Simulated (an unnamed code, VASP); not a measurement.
# Ga2O3: VASP beside the unnamed code, part 2 of 2

Wanted: the spread between two codes on one cell, functional and k mesh. The cell is taken from a series of runs on this material, whose earlier steps may have relaxed, scaled, displaced or heated it; both programs get it as it stands.

VASP 6.6.1 and the unnamed code.

So far: Starting point; VASP: G0W0 gap, PBE, DFT+U.

## (3) the unnamed code: G0W0 gap, PBE, DFT+U

Level of this step: the unnamed code beside VASP: G0W0 on Kohn-Sham DFT, plane waves, PBE, DFT+U (unnamed code).

The unnamed code runs on its PAW soft_1 files.

The same cell, functional and mesh now go to the unnamed code, which takes its cutoff from its data sets.

input.yaml reads:

```yaml
crystal:
  lattice:
    - [6.107, -1.51855, 0.0]
    - [6.107, 1.51855, 0.0]
    - [-1.3859888959, 0.0, 5.630008738]
  atoms:
    - { symbol: Ga, position: [0.0905, 0.0905, 0.7946] }
    - { symbol: Ga, position: [0.9095, 0.9095, 0.2054] }
    - { symbol: Ga, position: [0.65866, 0.65866, 0.31402] }
    - { symbol: Ga, position: [0.34134, 0.34134, 0.68598] }
    - { symbol: O, position: [0.1645, 0.1645, 0.1098] }
    - { symbol: O, position: [0.8355, 0.8355, 0.8902] }
    - { symbol: O, position: [0.1733, 0.1733, 0.5632] }
    - { symbol: O, position: [0.8267, 0.8267, 0.4368] }
    - { symbol: O, position: [0.4959, 0.4959, 0.2566] }
    - { symbol: O, position: [0.5041, 0.5041, 0.7434] }
kpoints:
  mp_grid: { grid: [4, 4, 2] }
hamiltonian:
  xc: pbe
  hubbard:
    projectors: ortho-atomic
    sites: [{ species: Ga, l: d, u_eff: 4.0 }]
  pseudopotentials: { kind: paw, paw: { folder: soft_1 } }
scf:
  occupations: { method: fixed }
gw:
  n_empty_bands: 435
  ecut_chi: 150.0
  qp_bands: [v3, c3]
  qp_kpoints: band_edges
  screening: { model: contour_deformation }
```

On the command line:

```bash
$ dft run input.yaml --threads 2 --pin off --max-ram 73728MiB --backend cuda --events-out ev --progress --plain --runs-dir out --devices 1 --max-vram 13GiB
```

Numbers of over 12 decimals in the logs are rounded to 6 here.

Log:

```text
GPUs: using 1 of 1 available (devices: 1).
Engine: dft, x86_64-unknown-linux-gnu
Pseudopotentials: kind: paw
Pseudopotential: Ga, paw, valence charge 13, recommended cutoff 420 eV (normal), soft_1/Ga.paw
Pseudopotential: O, paw, valence charge 6, recommended cutoff 420 eV (normal), soft_1/O.paw
Functional definition: PBE
  parameter kappa = 0.804
  parameter beta = 0.066725
  exchange = pbe_x(kappa = kappa, mu = beta*pi^2/3)
  correlation = pbe_c(beta = beta)
device memory: the entry about to start is reckoned to put 2.4 GiB on a device that reports 45.9 GiB free (of which the cap on the GPU budget leaves the run 13.0 GiB)
GPU FFT provider: cuFFT
GPU libraries: cuBLAS 13.8.2, cuFFT 12.4.0, cuSOLVER 12.3.4
Crystal: 10 atoms, lattice volume = 104.423 Å³
Basis set: ecut = 420 eV, 2037 PW (Γ)
Bands: 54, of which v1, the nominal top of the filled ones, is band 44 counted from 1 (43 counted from 0)
Symmetry: 4 space group operations
Space group: C2/m (ITA 12), of the structure as read, at distance tolerance 4.7e-5 Å
k-points: 14 of 32
Non-local potential: Ga, projectors of the file, l = 0: 2, l = 1: 2, l = 2: 3, l = 3: 1
Non-local potential: O, projectors of the file, l = 0: 2, l = 1: 2, l = 2: 1
PAW form: soft (Blöchl's): semilocal exchange-correlation on the pseudo side does not see the compensation charge
PAW one-centre angular grid: Ga, 590 points (default); XC on 64 Gauss nodes
PAW one-centre angular grid: O, 110 points (default); XC on 64 Gauss nodes
Initial density: superposition of atomic densities (chi_scale 0.1, normalization cell, long waves of neutral atoms under a Hubbard term (reshape's long-wave potential 0.03 eV rms, cloud 1.88 Å wide))
Initial wavefunctions: pseudopotential atomic-orbital guess
GPU buffer pool allocated for 81000 grid points (all kernels)
GPU transforms: local potential and band sums: pruned to the plane-wave sphere, on 45×45×40
Functional: x = pbe(κ = 0.804, μ = 0.219515), c = pbe(β = 0.066725)
SCF iter   1: F=—  HF=-18542.452579 eV  |F-HF|=—  |Δ(HF+E_count)|=         —  Δρ=1.23e-1  dr2=7.78e0  ethr=3.10e-3  ⟨swp⟩=4.1  Hψ=2163  notcnv=0  defer=88
preconditioner: auto → Resta (q_TF=auto, 2.652 Å⁻¹)  ε∞=4.0  [insulator: Δε(μ)=2.951 eV  Ē_g=19.839 eV  n_scr=34 (ndim 8)  ℏωp=34.1 eV  f_vac=0.000  ε∞_Penn≈4.0]
SCF iter   2: F=—  HF=-18540.456257 eV  |F-HF|=—  |Δ(HF+E_count)|=    2.00e0  Δρ=5.49e-2  dr2=1.47e0  ethr=3.10e-3  ⟨swp⟩=2.0  Hψ=1543  notcnv=0  defer=82
SCF iter   3: F=—  HF=-18539.939774 eV  |F-HF|=—  |Δ(HF+E_count)|=   5.16e-1  Δρ=1.57e-2  dr2=1.98e-1  ethr=1.67e-3  ⟨swp⟩=2.1  Hψ=757  notcnv=0  defer=110
SCF iter   4: F=—  HF=-18539.894985 eV  |F-HF|=—  |Δ(HF+E_count)|=   4.48e-2  Δρ=4.55e-3  dr2=1.64e-2  ethr=2.24e-4  ⟨swp⟩=2.0  Hψ=1265  notcnv=0  defer=112
SCF iter   5: F=—  HF=-18539.909527 eV  |F-HF|=—  |Δ(HF+E_count)|=   1.45e-2  Δρ=2.66e-3  dr2=5.16e-3  ethr=1.86e-5  ⟨swp⟩=2.0  Hψ=1347  notcnv=0  defer=112
SCF iter   6: F=—  HF=-18539.909911 eV  |F-HF|=—  |Δ(HF+E_count)|=   3.84e-4  Δρ=3.48e-4  dr2=1.01e-4  ethr=5.87e-6  ⟨swp⟩=2.0  Hψ=1275  notcnv=0  defer=112
SCF iter   7: F=—  HF=-18539.910154 eV  |F-HF|=—  |Δ(HF+E_count)|=   2.43e-4  Δρ=7.95e-5  dr2=5.68e-6  ethr=1.15e-7  ⟨swp⟩=2.0  Hψ=1351  notcnv=0  defer=105
SCF iter   8: F=—  HF=-18539.910162 eV  |F-HF|=—  |Δ(HF+E_count)|=   7.92e-6  Δρ=6.77e-5  dr2=3.64e-6  ethr=6.46e-9  ⟨swp⟩=2.0  Hψ=1370  notcnv=0  defer=51
SCF iter   9: F=—  HF=-18539.910161 eV  |F-HF|=—  |Δ(HF+E_count)|=   7.67e-7  Δρ=1.46e-5  dr2=1.80e-7  ethr=4.14e-9  ⟨swp⟩=2.1  Hψ=1311  notcnv=0  defer=51
SCF iter  10: F=-18539.910162 eV  HF=-18539.910162 eV  |F-HF|=3.35e-9  |Δ(HF+E_count)|=   1.80e-7  Δρ=3.17e-6  dr2=8.56e-9  ethr=1.14e-10  ⟨swp⟩=9.1  Hψ=2432  notcnv=0
SCF 1 converged in 10 iterations: F = -18539.910162 eV  dr2 = 8.56e-9
  greatest PAW one-centre occupation: 0.998 electrons in one spin orbital (limit 2), on the Ga atom at site 3 (counted from 0), in its partial waves of l = 2
device memory: the entry about to start is reckoned to put 3.0 GiB on a device that reports 45.1 GiB free (of which the cap on the GPU budget leaves the run 13.0 GiB)
NSCF: frozen V_eff on 14 k-points
the band table was solved once the SCF had ended and its energy, with any forces and stress, was formed, with the checks that follow a solve (1969 applications of the Hamiltonian). They found nothing against the state; the energy, forces and stress were not computed again (output.eigenvalues in the input reference)
device memory: the entry about to start is reckoned to put 3.3 GiB on a device that reports 45.2 GiB free (of which the cap on the GPU budget leaves the run 13.0 GiB)
NSCF: frozen V_eff on 14 k-points
G₀W₀ screening: q 1/14
[... further progress lines ...]
device memory: the entry about to start is reckoned to put 1.0 GiB on a device that reports 44.8 GiB free (of which the cap on the GPU budget leaves the run 13.0 GiB)
NSCF: frozen V_eff on 1 k-points
[...]
k-point 1: bands = [... 40 lower, 7.5374, 7.5422, 7.6612, 7.8808, 13.0047, 13.1346, 14.9694, 15.4667, ... 6 higher]
  k-point 2: bands = [... 40 lower, 7.1212, 7.4455, 7.6582, 8.1312, 12.9681, 14.5404, 15.2054, 16.2510, ... 6 higher]
  k-point 13: bands = [... 40 lower, 7.5293, 7.5532, 7.5890, 8.1804, 13.4226, 13.5536, 14.4892, 14.7839, ... 6 higher]
Occupation matrices written to <dir>
--- G₀W₀: contour deformation, 6 samples at zero and on the imaginary axis and 2 off it, 32 q-points, 435 empty bands' worth ---
  eigenvalues of the whole cell's RPA ε∞ on this k-mesh (on a slab, of 1 + 4πα/V) = 3.9289, 4.1499, 4.3762; static W/v taken at q = 0 is 0.232391
  gw.qp_kpoints: band_edges: 12 of 14 stored k-points solved, in 1 pass; an edge of the gap read off the rows below is read off those points alone
    valence top: of the k-points left out ik 11 came nearest to being solved in a further pass, in band 44 (counted from 1, as in the quasiparticle table): it holds the edge there only if its correction is more favourable than any solved in that band by at least 0.614 eV; those differ by 0.105 eV
    conduction bottom: of the k-points left out ik 11 came nearest to being solved in a further pass, in band 45 (counted from 1, as in the quasiparticle table): it holds the edge there only if its correction is more favourable than any solved in that band by at least 4.502 eV; those differ by 0.354 eV
    ik  band        ε_KS         Σx   Σc(E_QP)       V_xc       Z   E_QP_lin       E_QP  E_QP is
     0    42      7.7066   -27.0602     4.8487   -21.2368  0.7606     6.7168     6.7320  root
     0    43      7.8948   -27.0451     4.6344   -21.4909  0.7626     6.9622     6.9750  root
     0    44      8.1582   -27.7109     4.8844   -21.8618  0.7640     7.1795     7.1936  root
     0    45     10.6327   -12.2334    -3.6473   -16.6969  0.8269    11.4545    11.4489  root
     0    46     13.9406   -11.6135    -4.3914   -17.1219  0.8113    15.0740    15.0576  root
     0    47     14.9710    -9.7501    -4.3512   -14.9902  0.8202    15.8699    15.8599  root
     1    42      7.5422   -27.5515     4.6052   -22.0590  0.7646     6.6434     6.6549  root
     1    43      7.6612   -28.0425     4.4636   -22.6769  0.7675     6.7475     6.7592  root
     1    44      7.8808   -26.9943     4.8982   -21.1147  0.7578     6.8833     6.8995  root
     1    45     13.0047   -13.5224    -3.8278   -18.3934  0.8105    14.0594    14.0478  root
     1    46     13.1346   -13.1544    -3.8207   -18.0346  0.8086    14.2073    14.1940  root
     1    47     14.9694   -12.2857    -4.6034   -18.1179  0.8031    16.2205    16.1982  root
     2    42      7.4455   -26.5179     4.9526   -20.5188  0.7565     6.3797     6.3990  root
     2    43      7.6582   -26.7941     4.9319   -20.8460  0.7574     6.6245     6.6421  root
     2    44      8.1312   -27.7785     4.9947   -21.7870  0.7631     7.1191     7.1345  root
     2    45     12.9681   -13.1540    -3.8720   -18.0740  0.8098    14.0277    14.0161  root
     2    46     14.5404   -11.1110    -4.5182   -16.7333  0.8100    15.6611    15.6444  root
     2    47     15.2054   -12.5586    -4.7116   -18.5544  0.8057    16.5141    16.4895  root
     3    42      7.3853   -27.1007     4.7780   -21.3276  0.7629     6.3746     6.3903  root
     3    43      7.6388   -26.8584     4.9789   -20.8428  0.7577     6.5837     6.6021  root
     3    44      7.8945   -27.0645     4.9759   -21.0808  0.7586     6.8699     6.8868  root
     3    45     14.0428   -13.0487    -4.1345   -18.3292  0.8059    15.2051    15.1888  root
     3    46     14.3376   -12.8997    -4.2361   -18.3172  0.8029    15.5375    15.5189  root
     3    47     15.9542   -12.8623    -4.8724   -19.1049  0.7912    17.3565    17.3244  root
[...]
12    46     13.0461   -13.7436    -3.8309   -18.6220  0.8046    14.1054    14.0935  root
    12    47     14.0740    -8.6227    -4.3051   -13.6745  0.8333    14.8273    14.8208  root
    13    42      7.5532   -27.9774     4.5340   -22.5298  0.7662     6.6274     6.6397  root
    13    43      7.5890   -27.1271     4.7571   -21.3994  0.7633     6.6039     6.6184  root
    13    44      8.1804   -27.1164     4.9136   -21.2418  0.7604     7.2050     7.2195  root
    13    45     13.4226   -13.2103    -4.0111   -18.3299  0.8100    14.5453    14.5311  root
    13    46     13.5536   -12.3826    -4.0763   -17.5346  0.8080    14.6432    14.6293  root
    13    47     14.4892   -12.5633    -4.4024   -18.1056  0.8039    15.6479    15.6291  root
```

Run time: 19 s. Hardware: 1 × NVIDIA H100 80GB HBM3 (shared by up to 6 runs) with 2 threads of AMD EPYC 7R13 (Zen 3), shared host; peak memory 1.8 GiB.

## (4) Side by side

Known differences besides the potentials themselves: U acts on the PAW sphere in VASP and on atomic orbitals in the unnamed code, so only states and trends compare; fixed occupations in the unnamed code, narrow Gaussian smearing in VASP; the cutoff is 420 eV in the unnamed code and 440 eV in VASP; the unnamed code integrates over frequency by contour deformation, VASP on a grid of NOMEGA points; the unnamed code's G0W0 levels solve the quasiparticle equation, VASP's are linearised. Total energies have different zeros and are not compared.

The two programs side by side:

```
                   quantity  unnamed  VASP  difference
  G0W0 gap on the mesh (eV)    4.23  4.39       -0.16
Kohn-Sham gap under it (eV)    2.45  2.51       -0.06
```

## (5) Outcome

```json
{
 "difference in G0W0 gap on the mesh (G0W0 gap, PBE, DFT+U)": "-0.16 eV"
}
```

What this shows: The difference in G0W0 gap on the mesh is -0.16 eV (G0W0 gap, PBE, DFT+U). Part of the difference in the G0W0 gap can come from VASP's linearised levels. How closely two codes agree says nothing of how well the functional describes the real material.

[Lines on the potential files, build, host, timing and source positions are cut from VASP's logs without a mark.]

[Logs are printed without paths, hosts, clocks, repeated set-up lines and the standing remarks that a program may print on its own settings, such as how far it seeks lower states.]

[Hosts, paths, dates, database ids (printed as entryN), source tags and the programs' standing remarks are cut or masked in the printed files.]
